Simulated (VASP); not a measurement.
## Mesh, vacuum, cutoff and functional for Rh(100)

Wanted: the error that each setting leaves in the work function or ionisation potential of Rh(100).

Calculated with VASP 6.6.1; PBEsol; plane waves and PAW (Rh), in the first sound run; inputs show where later runs differ.

## (1) The starting structure

The cell holds 7 atoms: 7 Rh. Cell: a = 2.687 Å, b = 2.687 Å, c = 29.400 Å, α = 90.0°, β = 90.0°, γ = 90.0°. Vacuum lies along c.

As a file:

```
Rh
1.0
     2.68701    0.00000    0.00000
     0.00000    2.68701    0.00000
     0.00000    0.00000   29.40000
Rh
7
Direct
  0.00000 0.00000 0.30612
  0.50000 0.50000 0.37075
  0.00000 0.00000 0.43537
  0.50000 0.50000 0.50000
  0.00000 0.00000 0.56463
  0.50000 0.50000 0.62925
  0.00000 0.00000 0.69388
```

## (2) The base run

The base run sets the number that all others are held against.

File INCAR:

```
SYSTEM = Rh
PREC = Normal
ENCUT = 350
EDIFF = 1E-06
NELM = 120
ISMEAR = 1
SIGMA = 0.1
LREAL = .FALSE.
ALGO = Normal
GGA = PS
NBANDS = 39
LORBIT = 11
LWAVE = .FALSE.
LCHARG = .FALSE.
KPAR = 4
IDIPOL = 3
LDIPOL = .TRUE.
DIPOL = 0.5 0.5 0.5
LVHAR = .TRUE.
LVACPOTAV = .TRUE.
NEDOS = 1500
```

File POSCAR:

```
Rh
1.0
    2.6870057685      0.0000000000      0.0000000000
    0.0000000000      2.6870057685      0.0000000000
    0.0000000000      0.0000000000     29.4000000000
Rh
7
Direct
    0.0000000000      0.0000000000      0.3061224490
    0.5000000000      0.5000000000      0.3707482993
    0.0000000000      0.0000000000      0.4353741497
    0.5000000000      0.5000000000      0.5000000000
    0.0000000000      0.0000000000      0.5646258503
    0.5000000000      0.5000000000      0.6292517007
    0.0000000000      0.0000000000      0.6938775510
```

File KPOINTS:

```
Automatic mesh
0
Gamma
9 9 1
0 0 0
```

Potentials, in the order of the species: Rh (PBE family, release 64).

Run with:

```
mpirun -np 4 vasp_std
```

The log of the run:

```text
[banner, memory and clock lines left out]
running    4 mpi-ranks, on    1 nodes
 distrk:  each k-point on    1 cores,    4 groups
 distr:  one band on    1 cores,    1 groups

 POSCAR found type information on POSCAR Rh
 POSCAR found :  1 types and       7 ions
|                                                                             |
|               ----> ADVICE to this user running VASP <----                  |
|                                                                             |
|     You enforced a specific xc type in the INCAR file but a different       |
|     [... a line on the potential file left out ...]
|     I HOPE YOU KNOW WHAT YOU ARE DOING!                                     |
|                                                                             |

 LDA part: xc-table for (Slater+PW92), standard interpolation
 POSCAR, INCAR and KPOINTS ok, starting setup
 FFT: planning ... GRIDC
 FFT: planning ... GRID_SOFT
 FFT: planning ... GRID
 WAVECAR not read
 entering main loop
       N       E                     dE             d eps       ncg     rms          rms(c)
DAV:   1     0.325670511071E+03    0.32567E+03   -0.23512E+04  1177   0.103E+03
DAV:   2    -0.412565099445E+02   -0.36693E+03   -0.34088E+03  1361   0.266E+02
DAV:   3    -0.579923931359E+02   -0.16736E+02   -0.15590E+02  1573   0.535E+01
DAV:   4    -0.586368727365E+02   -0.64448E+00   -0.62667E+00  1491   0.103E+01
DAV:   5    -0.586681305398E+02   -0.31258E-01   -0.30282E-01  1743   0.182E+00    0.275E+01
DAV:   6    -0.551523573929E+02    0.35158E+01   -0.13397E+01  1368   0.210E+01    0.111E+01
DAV:   7    -0.981070916079E+02   -0.42955E+02   -0.13210E+02  1702   0.951E+01    0.535E+01
DAV:   8    -0.602289472770E+02    0.37878E+02   -0.43718E+01  1639   0.324E+01    0.232E+01
DAV:   9    -0.563239876567E+02    0.39050E+01   -0.11553E+01  1531   0.228E+01    0.170E+01
DAV:  10    -0.549200881892E+02    0.14039E+01   -0.19002E+01  1536   0.192E+01    0.757E+00
DAV:  11    -0.545382774763E+02    0.38181E+00   -0.12011E+00  1473   0.759E+00    0.413E+00
DAV:  12    -0.543667899278E+02    0.17149E+00   -0.57702E-01  1525   0.501E+00    0.105E+00
DAV:  13    -0.543604742955E+02    0.63156E-02   -0.47180E-02  1430   0.135E+00    0.833E-01
DAV:  14    -0.543639491496E+02   -0.34749E-02   -0.43844E-02  1513   0.142E+00    0.928E-01
DAV:  15    -0.543614859796E+02    0.24632E-02   -0.38847E-03  1412   0.396E-01    0.743E-01
DAV:  16    -0.543573741123E+02    0.41119E-02   -0.46044E-03  1642   0.402E-01    0.352E-01
DAV:  17    -0.543563509955E+02    0.10231E-02   -0.21262E-03  1528   0.274E-01    0.809E-02
DAV:  18    -0.543563768793E+02   -0.25884E-04   -0.25280E-04  1455   0.802E-02    0.205E-02
DAV:  19    -0.543564327938E+02   -0.55915E-04   -0.26189E-05  1421   0.298E-02    0.286E-02
DAV:  20    -0.543565520689E+02   -0.11928E-03   -0.16149E-04  1410   0.791E-02    0.474E-02
DAV:  21    -0.543565962280E+02   -0.44159E-04   -0.24614E-05  1359   0.322E-02    0.199E-02
DAV:  22    -0.543566778540E+02   -0.81626E-04   -0.12976E-05  1050   0.156E-02    0.835E-03
DAV:  23    -0.543566941259E+02   -0.16272E-04   -0.24638E-06   953   0.693E-03    0.338E-03
DAV:  24    -0.543567044439E+02   -0.10318E-04   -0.80925E-07   747   0.322E-03    0.236E-03
DAV:  25    -0.543567095153E+02   -0.50714E-05   -0.25601E-07   707   0.203E-03    0.176E-03
DAV:  26    -0.543567111118E+02   -0.15965E-05   -0.37298E-07   651   0.378E-03    0.245E-03
DAV:  27    -0.543567137460E+02   -0.26342E-05   -0.94096E-08   621   0.137E-03    0.223E-03
DAV:  28    -0.543567155743E+02   -0.18283E-05   -0.93915E-08   606   0.152E-03    0.103E-03
DAV:  29    -0.543567165436E+02   -0.96926E-06   -0.80360E-08   592   0.151E-03
|                                                                             |
|           W    W    AA    RRRRR   N    N  II  N    N   GGGG   !!!           |
|           W    W   A  A   R    R  NN   N  II  NN   N  G    G  !!!           |
|           W    W  A    A  R    R  N N  N  II  N N  N  G       !!!           |
|           W WW W  AAAAAA  RRRRR   N  N N  II  N  N N  G  GGG   !            |
|           WW  WW  A    A  R   R   N   NN  II  N   NN  G    G                |
|           W    W  A    A  R    R  N    N  II  N    N   GGGG   !!!           |
|                                                                             |
|     Did not find any points to average over, which means that no vacuum     |
|     field-free region was found. Please increase the size of  your cell     |
|     in the dimension of the dipole correction to obtain accurate            |
|     workfunction values.                                                    |
|                                                                             |

   1 F= -.54356717E+02 E0= -.54354208E+02  d E =-.752589E-02
```

It took 16 s on 4 MPI ranks of Intel Xeon Platinum 8488C (Sapphire Rapids), shared host; peak memory 0.69 GiB.

Lines that name or quote the potential files are left out of all logs, and their timing lines are given in words.

OUTCAR, selected parts (step 2):

```text
ion  position               nearest neighbor table
   1  0.000  0.000  0.306-   2 2.69   2 2.69   2 2.69   2 2.69
   2  0.500  0.500  0.371-   1 2.69   1 2.69   1 2.69   1 2.69   3 2.69   3 2.69   3 2.69   3 2.69

  LATTYP: Found a simple tetragonal cell.
 ALAT       =     2.6870057685
 C/A-ratio  =    10.9415470352

 Subroutine GETGRP returns: Found 16 space group operations
 (whereof 16 operations were pure point group operations)

The static configuration has the point symmetry D_4h.

 Found     15 irreducible k-points:

   k-points           NKPTS =     15   k-points in BZ     NKDIM =     15   number of bands    NBANDS=     39

   dimension x,y,z NGX =    12 NGY =   12 NGZ =  140
   dimension x,y,z NGXF=    24 NGYF=   24 NGZF=  280

   ENCUT  =  350.0 eV  25.72 Ry    5.07 a.u.   4.10  4.10 44.85*2*pi/ulx,y,z

   NELECT =      63.0000    total number of electrons

 k-points in reciprocal lattice and weights: Automatic mesh
   0.00000000  0.00000000  0.00000000       0.012
   0.11111111  0.00000000  0.00000000       0.049
   0.22222222  0.00000000  0.00000000       0.049
   0.33333333  0.00000000  0.00000000       0.049
   0.44444444  0.00000000  0.00000000       0.049
   0.11111111  0.11111111  0.00000000       0.049
   0.22222222  0.11111111  0.00000000       0.099
   0.33333333  0.11111111  0.00000000       0.099
   0.44444444  0.11111111  0.00000000       0.099
[...]
0.44444444  0.33333333  0.00000000       0.099
   0.44444444  0.44444444  0.00000000       0.049

 dipolmoment           0.000000      0.000000     -0.000000 electrons x Angstroem

 average (electrostatic) potential at core
       1 -70.3683       2 -70.9964       3 -71.0222       4 -70.9730       5 -71.0222
       6 -70.9964       7 -70.3683

 E-fermi :   2.4237

 k-point     1 :       0.0000    0.0000    0.0000
  band No.  band energies     occupation
    ...
     29       1.7400      2.00000
     30       2.0606      2.00000
     31       2.1924      2.00514
     32       2.1924      2.00514
     33       2.4098      1.23309
     34       2.7529     -0.00003
     35       2.8944     -0.00000
     36       2.8971     -0.00000
     37       2.8971     -0.00000
     38       3.0124     -0.00000
    ...

 k-point     2 :       0.1111    0.0000    0.0000
  band No.  band energies     occupation
    ...
     30       1.8354      2.00000
     31       1.8749      2.00000
     32       2.0810      2.00001
     33       2.2535      2.03694
     34       2.3882      1.56114
     35       2.6048     -0.02804
     36       2.6475     -0.00688
     37       2.8355     -0.00000
     38       2.8773     -0.00000
     39       3.1487     -0.00000

 k-point     3 :       0.2222    0.0000    0.0000
  band No.  band energies     occupation
    ...
     31       1.6755      2.00000
     32       1.7096      2.00000
     33       2.1570      2.00106
     34       2.3367      2.01173
     35       2.3395      1.99996
     36       2.7049     -0.00051
     37       3.0334     -0.00000
     38       3.0851     -0.00000
     39       3.1818     -0.00000

  Total       -7.2132430     -7.2132430     -5.9781513      0.0000000     -0.0000000     -0.0000000
  in kB      -54.4448266    -54.4448266    -45.1224797      0.0000000     -0.0000000     -0.0000000
  external PRESSURE =     -51.3373776 kB  Pullay stress =       0.0000000 kB

  energy-cutoff  :      350.00
  volume of cell :      212.27
      direct lattice vectors                 reciprocal lattice vectors
     2.687005769  0.000000000  0.000000000     0.372161464  0.000000000  0.000000000
     0.000000000  2.687005769  0.000000000     0.000000000  0.372161464  0.000000000
     0.000000000  0.000000000 29.400000000     0.000000000  0.000000000  0.034013605

 POSITION                                       TOTAL-FORCE (eV/Angst)
 -----------------------------------------------------------------------------------
      0.00000      0.00000      9.00000         0.000000      0.000000      0.877391
      1.34350      1.34350     10.90000         0.000000     -0.000000     -0.538148
      0.00000      0.00000     12.80000        -0.000000      0.000000     -0.083153
      1.34350      1.34350     14.70000        -0.000000      0.000000      0.000000
      0.00000      0.00000     16.60000        -0.000000      0.000000      0.083153
      1.34350      1.34350     18.50000        -0.000000     -0.000000      0.538148
      0.00000      0.00000     20.40000        -0.000000     -0.000000     -0.877391
 -----------------------------------------------------------------------------------
    total drift:                                0.000000      0.000000     -0.000000

  FREE ENERGIE OF THE ION-ELECTRON SYSTEM (eV)
  ---------------------------------------------------
  free  energy   TOTEN  =       -54.3567165436 eV

  energy  without entropy=      -54.3491906539  energy(sigma->0) =      -54.35420791

 vacuum level on the upper side and lower side of the slab         7.586         7.586

 total charge
# of ion       s       p       d       tot
------------------------------------------
    1        0.445   0.380   7.368   8.192
    2        0.487   0.586   7.335   8.408
    3        0.495   0.590   7.348   8.433
    4        0.492   0.589   7.358   8.440
    5        0.495   0.590   7.348   8.433
    6        0.487   0.586   7.335   8.408
    7        0.445   0.380   7.368   8.192
--------------------------------------------------
tot          3.346   3.701  51.461  58.508

[... 3 further parts left out ...]
```

This run has no spin polarisation. Its electron count is odd, so without a moment it is a metal by construction. The PAW data sets were made with PBE, which is usual practice but a small mismatch for other functionals.

Numbers from this step:

| Quantity | Value |
| --- | --- |
| electronic cycles | 29 |
| electrons | 63 |
| free energy (TOTEN) | -54.3567 eV |
| energy at zero smearing | -54.3542 eV |
| Fermi energy | 2.424 eV |
| labelled metallic, from the levels on this mesh | yes |
| dipole moment | 0, 0, 0 e·Å |
| vacuum levels | 7.586, 7.586 eV |
| work functions of the upper and lower face | 5.162, 5.162 eV |
| highest filled level below the vacuum | 5.162 eV |

The planar average of the electrostatic potential oscillates, so the rows of the table below give means over windows of 1.89 Å about each position, cut where the curve ends. Its maxima inside the range that stand out by 2 % of the span (Å: eV): 10.0: -3.26, 11.9: -3.54, 13.8: -3.55, 15.6: -3.55, 17.5: -3.54, 19.4: -3.26. Its minima: 9.0: -17.9, 10.9: -18.3, 12.8: -18.4, 14.7: -18.4, 16.6: -18.4, 18.5: -18.3, 20.4: -17.9.

Zero at the Fermi level. The planar average of the electrostatic potential by height; means over each step:

height (Å), planar average of the electrostatic potential (eV) and a bar from the least value:
```
     0.94        5.2 ##############################
     2.83        5.2 ##############################
     4.73        5.2 ##############################
     6.62        4.9 ##############################
     8.51       -8.3 ######
    10.40      -11.4 
    12.29      -11.6 
    14.18      -11.6 
    16.07      -11.6 
    17.96      -11.6 
    19.85      -11.2 #
    21.74        0.9 ######################
    23.62        5.1 ##############################
    25.52        5.2 ##############################
    27.41        5.2 ##############################
    29.30        5.2 ##############################
```

Density of states in the PAW spheres, an atom over height of the layer and energy from the Fermi level.

Values in states/eV, 22 rows by 7 columns, each cell a mean:
```
1.79 1.93 1.91 1.95 1.91 1.93 1.79
1.83 1.53 1.15 1.17 1.15 1.53 1.83
2.24 1.31 1.22 1.52 1.22 1.31 2.24
2.11 1.30 1.24 1.07 1.24 1.30 2.11
1.55 1.06 1.43 1.28 1.43 1.06 1.55
2.15 1.27 1.28 1.46 1.28 1.27 2.15
1.93 1.15 1.14 1.32 1.14 1.15 1.93
1.57 1.43 1.36 1.28 1.36 1.43 1.57
1.64 1.91 2.26 2.07 2.26 1.91 1.64
1.15 1.33 1.69 1.50 1.69 1.33 1.15
1.17 1.17 1.36 1.31 1.36 1.17 1.17
1.26 1.50 1.06 1.35 1.06 1.50 1.26
0.98 1.38 0.98 1.05 0.98 1.38 0.98
1.20 1.85 1.11 1.33 1.11 1.85 1.20
0.57 1.77 1.80 1.36 1.80 1.77 0.57
0.30 1.33 1.70 1.54 1.70 1.33 0.30
0.14 0.65 1.05 1.23 1.05 0.65 0.14
0.03 0.14 0.22 0.25 0.22 0.14 0.03
0.03 0.10 0.11 0.08 0.11 0.10 0.03
0.01 0.04 0.05 0.05 0.05 0.04 0.01
0.01 0.02 0.05 0.06 0.05 0.02 0.01
0.00 0.00 0.01 0.01 0.01 0.00 0.00
```
Columns: height of the layer (Å) from 9 to 20.4; rows upwards: energy from the Fermi level (eV) from -7.9 to 0.5.

Force by atom:

```
atom  x (eV/Å)  y (eV/Å)  z (eV/Å)   size
 Rh1     0.000     0.000     0.877  0.877
 Rh2     0.000     0.000    -0.538  0.538
 Rh3     0.000     0.000    -0.083  0.083
 Rh4     0.000     0.000     0.000  0.000
 Rh5     0.000     0.000     0.083  0.083
 Rh6     0.000     0.000     0.538  0.538
 Rh7     0.000     0.000    -0.877  0.877
```

The highest filled level lies 5.16 eV below the vacuum at the upper face.

Only the dipole across the slab is computed (IDIPOL = 3); zeros along the plane are no results.

The map of layer states is cut here 0.5 eV above the Fermi level, so it leaves out the states above that.

[end of part 1 of 6]

[Lines on the potential files, build, host, timing and source positions are cut from VASP's logs without a mark.]

[Logs are printed without paths, hosts, clocks, repeated set-up lines and the standing remarks that a program may print on its own settings, such as how far it seeks lower states.]

[Hosts, paths, dates, database ids (printed as entryN), source tags and the programs' standing remarks are cut or masked in the printed files.]

[Runs that stopped without an error message from VASP are left out.]

[In band tables of VASP the shares of atoms and orbitals are scaled to a sum of 1 inside the atoms' spheres.]
